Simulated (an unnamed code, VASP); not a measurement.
# Al2ZnS4: VASP beside the unnamed code, part 2 of 2

Wanted: the spread between two codes on one cell, functional and k mesh. The cell is taken from a series of runs on this material, whose earlier steps may have relaxed, scaled, displaced or heated it; both programs get it as it stands.

VASP 6.6.1 and the unnamed code.

So far: The starting structure; VASP: G0W0 gap, LDA.

### Step 3. The unnamed code: G0W0 gap, LDA

Level of this step: the unnamed code beside VASP: G0W0 on Kohn-Sham DFT, plane waves, LDA (unnamed code).

The unnamed code runs on its PAW soft_1 files.

The same cell, functional (in two slightly different forms) and mesh now go to the unnamed code, which takes its cutoff from its data sets.

Contents of input.yaml:

```yaml
crystal:
  lattice:
    - [0.0, 5.0025, 5.0025]
    - [5.0025, 0.0, 5.0025]
    - [5.0025, 5.0025, 0.0]
  atoms:
    - { symbol: Al, position: [0.625, 0.625, 0.625] }
    - { symbol: Al, position: [0.125, 0.625, 0.625] }
    - { symbol: Al, position: [0.625, 0.625, 0.125] }
    - { symbol: Al, position: [0.625, 0.125, 0.625] }
    - { symbol: Zn, position: [0.0, 0.0, 0.0] }
    - { symbol: Zn, position: [0.25, 0.25, 0.25] }
    - { symbol: S, position: [0.8657944434, 0.8657944434, 0.8657944434] }
    - { symbol: S, position: [0.8473833302, 0.3842055566, 0.3842055566] }
    - { symbol: S, position: [0.8657944434, 0.8657944434, 0.4026166698] }
    - { symbol: S, position: [0.3842055566, 0.8473833302, 0.3842055566] }
    - { symbol: S, position: [0.4026166698, 0.8657944434, 0.8657944434] }
    - { symbol: S, position: [0.3842055566, 0.3842055566, 0.3842055566] }
    - { symbol: S, position: [0.8657944434, 0.4026166698, 0.8657944434] }
    - { symbol: S, position: [0.3842055566, 0.3842055566, 0.8473833302] }
kpoints:
  mp_grid: { grid: [2, 2, 2] }
hamiltonian:
  xc: lda
  pseudopotentials: { kind: paw, paw: { folder: soft_1 }, xc_functional: pbe }
scf:
  occupations: { method: fixed }
gw:
  n_empty_bands: 1044
  ecut_chi: 150.0
  qp_bands: [v34, c5]
  screening: { model: contour_deformation }
```

Command:

```sh
dft run input.yaml --threads 2 --pin off --max-ram 92160MiB --backend cuda --events-out ev --progress --plain --runs-dir out --devices 1 --max-vram 13GiB
```

Numbers of over 12 decimals in the logs are rounded to 6 here.

Output:

```text
GPUs: using 1 of 1 available (devices: 1).
Engine: dft, x86_64-unknown-linux-gnu
Pseudopotentials: kind: paw
Pseudopotential: Al, paw, valence charge 3, recommended cutoff 420 eV (normal), soft_1/Al.paw
Pseudopotential: Zn, paw, valence charge 12, recommended cutoff 420 eV (normal), soft_1/Zn.paw
Pseudopotential: S, paw, valence charge 6, recommended cutoff 420 eV (normal), soft_1/S.paw
Functional definition: SPW92
  exchange = slater_x
  correlation = pw_c
device memory: the entry about to start is reckoned to put 2.9 GiB on a device that reports 34.4 GiB free (of which the cap on the GPU budget leaves the run 13.0 GiB)
GPU FFT provider: cuFFT
GPU libraries: cuBLAS 13.8.2, cuFFT 12.4.0, cuSOLVER 12.3.4
Crystal: 14 atoms, lattice volume = 250.375 Å³
Basis set: ecut = 420 eV, 4909 PW (Γ)
Bands: 56, of which v1, the nominal top of the filled ones, is band 42 counted from 1 (41 counted from 0)
Symmetry: 48 space group operations
Space group: Fd-3m (ITA 227), of the structure as read, at distance tolerance 6.3e-5 Å
k-points: 3 of 8
Non-local potential: Al, projectors of the file, l = 0: 2, l = 1: 2, l = 2: 1
Non-local potential: Zn, projectors of the file, l = 0: 2, l = 1: 2, l = 2: 3, l = 3: 1
Non-local potential: S, projectors of the file, l = 0: 2, l = 1: 2, l = 2: 1
PAW form: soft (Blöchl's): semilocal exchange-correlation on the pseudo side does not see the compensation charge
PAW frozen core: Al, regenerated for the run's functional, and the local potential with it (the file was generated under x = pbe(κ = 0.804, μ = 0.219515), c = pbe(β = 0.066725))
PAW frozen core: Zn, regenerated for the run's functional, and the local potential with it (the file was generated under x = pbe(κ = 0.804, μ = 0.219515), c = pbe(β = 0.066725))
PAW frozen core: S, regenerated for the run's functional, and the local potential with it (the file was generated under x = pbe(κ = 0.804, μ = 0.219515), c = pbe(β = 0.066725))
PAW one-centre angular grid: Al, 110 points (default); XC on 64 Gauss nodes
PAW one-centre angular grid: Zn, 590 points (default); XC on 64 Gauss nodes
PAW one-centre angular grid: S, 110 points (default); XC on 64 Gauss nodes
Initial density: superposition of atomic densities (chi_scale 0.1, normalization cell, long waves kept (reshape's long-wave potential 0.09 eV rms))
Initial wavefunctions: pseudopotential atomic-orbital guess
GPU buffer pool allocated for 110592 grid points (all kernels)
GPU transforms: local potential and band sums: pruned to the plane-wave sphere, on 45×48×48
Functional: x = slater, c = lda
SCF iter   1: F=—  HF=-15516.641737 eV  |F-HF|=—  |Δ(HF+E_count)|=         —  Δρ=4.99e-2  dr2=4.75e0  ethr=3.10e-3  ⟨swp⟩=5.3  Hψ=712  notcnv=0  defer=29
preconditioner: auto → Resta (q_TF=auto, 2.274 Å⁻¹)  ε∞=4.7  [insulator: Δε(μ)=2.597 eV  Ē_g=11.200 eV  n_scr=58 (ndim 8)  ℏωp=21.5 eV  f_vac=0.000  ε∞_Penn≈4.7]
SCF iter   2: F=—  HF=-15515.280135 eV  |F-HF|=—  |Δ(HF+E_count)|=    1.36e0  Δρ=1.95e-2  dr2=8.54e-1  ethr=3.10e-3  ⟨swp⟩=2.7  Hψ=312  notcnv=0  defer=29
SCF iter   3: F=—  HF=-15515.030682 eV  |F-HF|=—  |Δ(HF+E_count)|=   2.49e-1  Δρ=1.21e-2  dr2=2.58e-1  ethr=1.02e-3  ⟨swp⟩=2.0  Hψ=305  notcnv=0  defer=33
SCF iter   4: F=—  HF=-15514.947590 eV  |F-HF|=—  |Δ(HF+E_count)|=   8.31e-2  Δρ=4.30e-3  dr2=2.53e-2  ethr=3.08e-4  ⟨swp⟩=2.7  Hψ=256  notcnv=0  defer=34
SCF iter   5: F=—  HF=-15514.947238 eV  |F-HF|=—  |Δ(HF+E_count)|=   3.52e-4  Δρ=6.04e-4  dr2=1.02e-3  ethr=3.01e-5  ⟨swp⟩=2.3  Hψ=305  notcnv=0  defer=35
SCF iter   6: F=—  HF=-15514.947183 eV  |F-HF|=—  |Δ(HF+E_count)|=   5.54e-5  Δρ=2.45e-4  dr2=1.12e-4  ethr=1.21e-6  ⟨swp⟩=2.3  Hψ=282  notcnv=0  defer=32
SCF iter   7: F=—  HF=-15514.947236 eV  |F-HF|=—  |Δ(HF+E_count)|=   5.33e-5  Δρ=9.03e-5  dr2=2.38e-5  ethr=1.34e-7  ⟨swp⟩=1.7  Hψ=209  notcnv=0  defer=26
SCF iter   8: F=—  HF=-15514.947235 eV  |F-HF|=—  |Δ(HF+E_count)|=   1.16e-6  Δρ=3.33e-5  dr2=1.53e-6  ethr=2.83e-8  ⟨swp⟩=2.7  Hψ=250  notcnv=0  defer=25
SCF iter   9: F=-15514.947235 eV  HF=-15514.947235 eV  |F-HF|=2.74e-8  |Δ(HF+E_count)|=   2.40e-7  Δρ=6.03e-6  dr2=5.93e-8  ethr=1.19e-10  ⟨swp⟩=18.3  Hψ=1097  notcnv=0
SCF 1 converged in 9 iterations: F = -15514.947235 eV  dr2 = 5.93e-8
  greatest PAW one-centre occupation: 0.983 electrons in one spin orbital (limit 2), on the Zn atom at site 5 (counted from 0), in its partial waves of l = 2
device memory: the entry about to start is reckoned to put 3.6 GiB on a device that reports 34.3 GiB free (of which the cap on the GPU budget leaves the run 13.0 GiB)
NSCF: frozen V_eff on 3 k-points
the band table was solved once the SCF had ended and its energy, with any forces and stress, was formed, with the checks that follow a solve (735 applications of the Hamiltonian). They found nothing against the state; the energy, forces and stress were not computed again (output.eigenvalues in the input reference)
[...]
0    20     -0.0386   -18.2180     3.8142   -13.7399  0.7220    -0.7117    -0.7024  root
     0    21     -0.0067   -22.6316     4.9060   -16.8725  0.7104    -0.8776    -0.8597  root
     0    22     -0.0067   -22.6316     4.9060   -16.8725  0.7104    -0.8776    -0.8597  root
     0    23     -0.0067   -22.6316     4.9060   -16.8725  0.7104    -0.8776    -0.8597  root
     0    24      1.4234   -22.1071     4.3010   -16.9147  0.7085     0.5372     0.5321  root
     0    25      1.4234   -22.1071     4.3010   -16.9147  0.7085     0.5372     0.5321  root
     0    26      3.4216   -19.2795     2.9005   -15.6063  0.7458     2.6412     2.6490  root
     0    27      3.4216   -19.2795     2.9005   -15.6063  0.7458     2.6412     2.6490  root
     0    28      3.4216   -19.2795     2.9005   -15.6063  0.7458     2.6412     2.6490  root
     0    29      4.0384   -17.9255     2.6349   -14.5091  0.7495     3.2457     3.2569  root
     0    30      4.0384   -17.9255     2.6349   -14.5091  0.7495     3.2457     3.2569  root
     0    31      4.0384   -17.9255     2.6349   -14.5091  0.7495     3.2457     3.2569  root
     0    32      5.1427   -19.7091     2.3119   -16.7008  0.7651     4.4397     4.4462  root
     0    33      5.1427   -19.7091     2.3119   -16.7008  0.7651     4.4397     4.4462  root
     0    34      5.1427   -19.7091     2.3119   -16.7008  0.7651     4.4397     4.4462  root
     0    35      5.2397   -18.6519     2.2491   -15.6780  0.7616     4.5078     4.5149  root
     0    36      5.2397   -18.6519     2.2491   -15.6780  0.7616     4.5078     4.5149  root
     0    37      5.5618   -18.3611     2.1579   -15.4815  0.7623     4.8333     4.8401  root
     0    38      5.5618   -18.3611     2.1579   -15.4815  0.7623     4.8333     4.8401  root
     0    39      5.5618   -18.3611     2.1579   -15.4815  0.7623     4.8333     4.8401  root
     0    40      5.9445   -19.8742     2.1763   -16.9998  0.7667     5.2406     5.2465  root
     0    41      5.9445   -19.8742     2.1763   -16.9998  0.7667     5.2406     5.2465  root
     0    42      5.9445   -19.8742     2.1763   -16.9998  0.7667     5.2406     5.2465  root
     0    43      8.2442    -8.4751    -3.8342   -12.8211  0.7957     8.7584     8.7559  root
[...]
2    40      5.3427   -19.1682     2.2180   -16.2479  0.7642     4.6340     4.6405  root
     2    41      5.5391   -18.8371     2.1993   -15.9134  0.7628     4.8079     4.8147  root
     2    42      5.5391   -18.8371     2.1993   -15.9134  0.7628     4.8079     4.8147  root
     2    43     10.2106    -8.6036    -4.4731   -13.7344  0.7829    10.8734    10.8682  root
     2    44     10.2106    -8.6036    -4.4731   -13.7344  0.7829    10.8734    10.8682  root
     2    45     10.5191    -8.9226    -4.4689   -14.0321  0.7790    11.1651    11.1596  root
     2    46     10.5191    -8.9226    -4.4689   -14.0321  0.7790    11.1651    11.1596  root
     2    47     10.6607    -6.9321    -4.6192   -12.1692  0.7905    11.2839    11.2786  root
```

It took 22 s on 1 × NVIDIA H100 80GB HBM3 (shared by up to 6 runs) with 2 threads of AMD EPYC 7R13 (Zen 3), shared host; peak memory 1.9 GiB.

The column dr2 measures how far the density is from self-consistency, as an energy; F and HF (Harris–Foulkes) agree once it is small.

### Step 4. Side by side

Known differences besides the potentials themselves: the two LDA forms differ slightly; fixed occupations in the unnamed code, narrow Gaussian smearing in VASP; the data sets hold 84 valence electrons in the unnamed code (on its PAW soft_1 files) and 100 in VASP; the cutoff is 420 eV in the unnamed code and 430 eV in VASP; VASP's log shows a relativistic correction to its local exchange, the unnamed code's none; the unnamed code integrates over frequency by contour deformation, VASP on a grid of NOMEGA points. Total energies have different zeros and are not compared.

The two programs side by side:

| quantity | unnamed code | VASP | difference |
| --- | --- | --- | --- |
| G0W0 gap on the mesh (eV) | 3.51 | 3.76 | -0.25 |
| Kohn-Sham gap under it (eV) | 2.30 | 2.30 | 0.00 |

VASP's log warns that its frequency grid doesn't suit quasiparticle energies on this mesh.

### Step 5. Results

* difference in G0W0 gap on the mesh (G0W0 gap, LDA): -0.25 eV

What this shows: The difference in G0W0 gap on the mesh is -0.25 eV (G0W0 gap, LDA). The data sets hold unlike numbers of valence electrons (84 in the unnamed code and 100 in VASP), so part of the differences may come from the potentials. What causes the difference of the G0W0 gap, LDA pair stays open here. How closely two codes agree says nothing of how well the functional describes the real material.

### Going back to the frequency grid

The main run discussed here is from an earlier part, so its input isn't shown above.

The log of VASP's G0W0 run flags a fault:

```text
 -----------------------------------------------------------------------------
|                                                                             |
|           W    W    AA    RRRRR   N    N  II  N    N   GGGG   !!!           |
|           W    W   A  A   R    R  NN   N  II  NN   N  G    G  !!!           |
|           W    W  A    A  R    R  N N  N  II  N N  N  G       !!!           |
|           W WW W  AAAAAA  RRRRR   N  N N  II  N  N N  G  GGG   !            |
|           WW  WW  A    A  R   R   N   NN  II  N   NN  G    G                |
|           W    W  A    A  R    R  N    N  II  N    N   GGGG   !!!           |
|                                                                             |
|     Automatic setting of frequency mesh for GW failed. Frequency mesh       |
|     properly not suitable for determining QP energies. Consider             |
|     increasing number of kpoints.                                           |
|                                                                             |
 -----------------------------------------------------------------------------
```

The input set NOMEGA = 64 and nothing else about the grid, which reaches 290 eV with a spacing of 1.27 eV near 10 eV. Its first step, 1.33 eV, is too large beside a starting gap of 2.30 eV. The warning suggests more k points, but the grid itself can be refined on the same mesh. Unless CSHIFT is set, fewer frequencies also mean a wider broadening of the response, and a wide broadening shifts the quasiparticle levels.

The rerun takes more frequencies, sets the end of the grid's dense part (OMEGAMAX), and fixes CSHIFT so that grid and broadening can be tested one at a time. After a fresh ground state and empty bands, the GW step runs with these changes:

```diff
-NBANDS = 1094
+NBANDS = 1098
-NOMEGA = 64
+NOMEGA = 384
+MAXMEM = 1400
+OMEGAMAX = 30
+CSHIFT = 0.2
```

MAXMEM only caps each rank's memory. NBANDS is rounded up to a multiple of the ranks. Started by `mpirun -np 18 vasp_std`, it gives these band edges in OUTCAR:

```text
 k-point   1 :       0.0000    0.0000    0.0000
  band No.  KS-energies  QP-energies   sigma(KS)   V_xc(KS)     V^pw_x(r,r')   Z            occupation Imag(sigma)
    ...
     50       4.3233       3.6449     -15.2561     -14.3685     -17.2479       0.7644       2.0000       0.0271
     51       6.6228       7.1355     -10.2024     -10.8494      -6.5137       0.7925       0.0000      -0.0361
```

The series that tests it:

| run | NOMEGA | OMEGAMAX (eV) | CSHIFT (eV) | spacing near 10 eV (eV) | grid warning | gap (eV) |
| --- | --- | --- | --- | --- | --- | --- |
| first run | 64 | default | default | 1.27 | yes | 3.764 |
| the same again | 64 | default | default | 1.26 | yes | 3.764 |
| test | 192 | 30 | 0.4 | 0.30 | no | 3.500 |
| test | 192 | 30 | 0.2 | 0.30 | no | 3.491 |
| rerun | 384 | 30 | 0.2 | 0.15 | no | 3.491 |

Doubling the grid from 192 to 384 points moves the gap by 1 meV, and the warning is gone. Halving the broadening from 0.4 to 0.2 eV moves it by 9 meV. The rerun is thus converged in the frequency integration to about 0.02 eV. Differences are taken before rounding. The first run was on 1 × NVIDIA H100 80GB HBM3 (shared with other runs) with 1 MPI rank × 4 threads of AMD EPYC 7R13 (Zen 3), shared host. The new runs used another build of VASP 6.6.1, on 18 MPI ranks of AMD EPYC (Zen 4) in a virtual machine, shared host.

The quasiparticle gap on this mesh is 3.49 eV, not 3.76 eV: the first grid put it 0.27 eV (8 %) too high. The GW correction to the starting gap is +1.19 eV in place of +1.46 eV. Any other number that rests on VASP's first quasiparticle levels is still that of the coarse grid. Convergence in the bands, the response cutoff and the k mesh is a separate matter, which this test doesn't settle.

Beside the unnamed code, whose run is unchanged:

| quantity (eV) | unnamed code | VASP, first | VASP, rerun | difference, first | difference, rerun |
| --- | --- | --- | --- | --- | --- |
| G0W0 gap | 3.51 | 3.76 | 3.49 | -0.25 | +0.02 |

The two programs' G0W0 gaps were 0.25 eV apart, and now are 0.02 eV apart. Most of the first difference came from VASP's frequency grid.

[Lines on the potential files, build, host, timing and source positions are cut from VASP's logs without a mark.]

[Logs are printed without paths, hosts, clocks, repeated set-up lines and the standing remarks that a program may print on its own settings, such as how far it seeks lower states.]

[Hosts, paths, dates, database ids (printed as entryN), source tags and the programs' standing remarks are cut or masked in the printed files.]

[VASP runs that did not converge can be left out without a line of their own.]
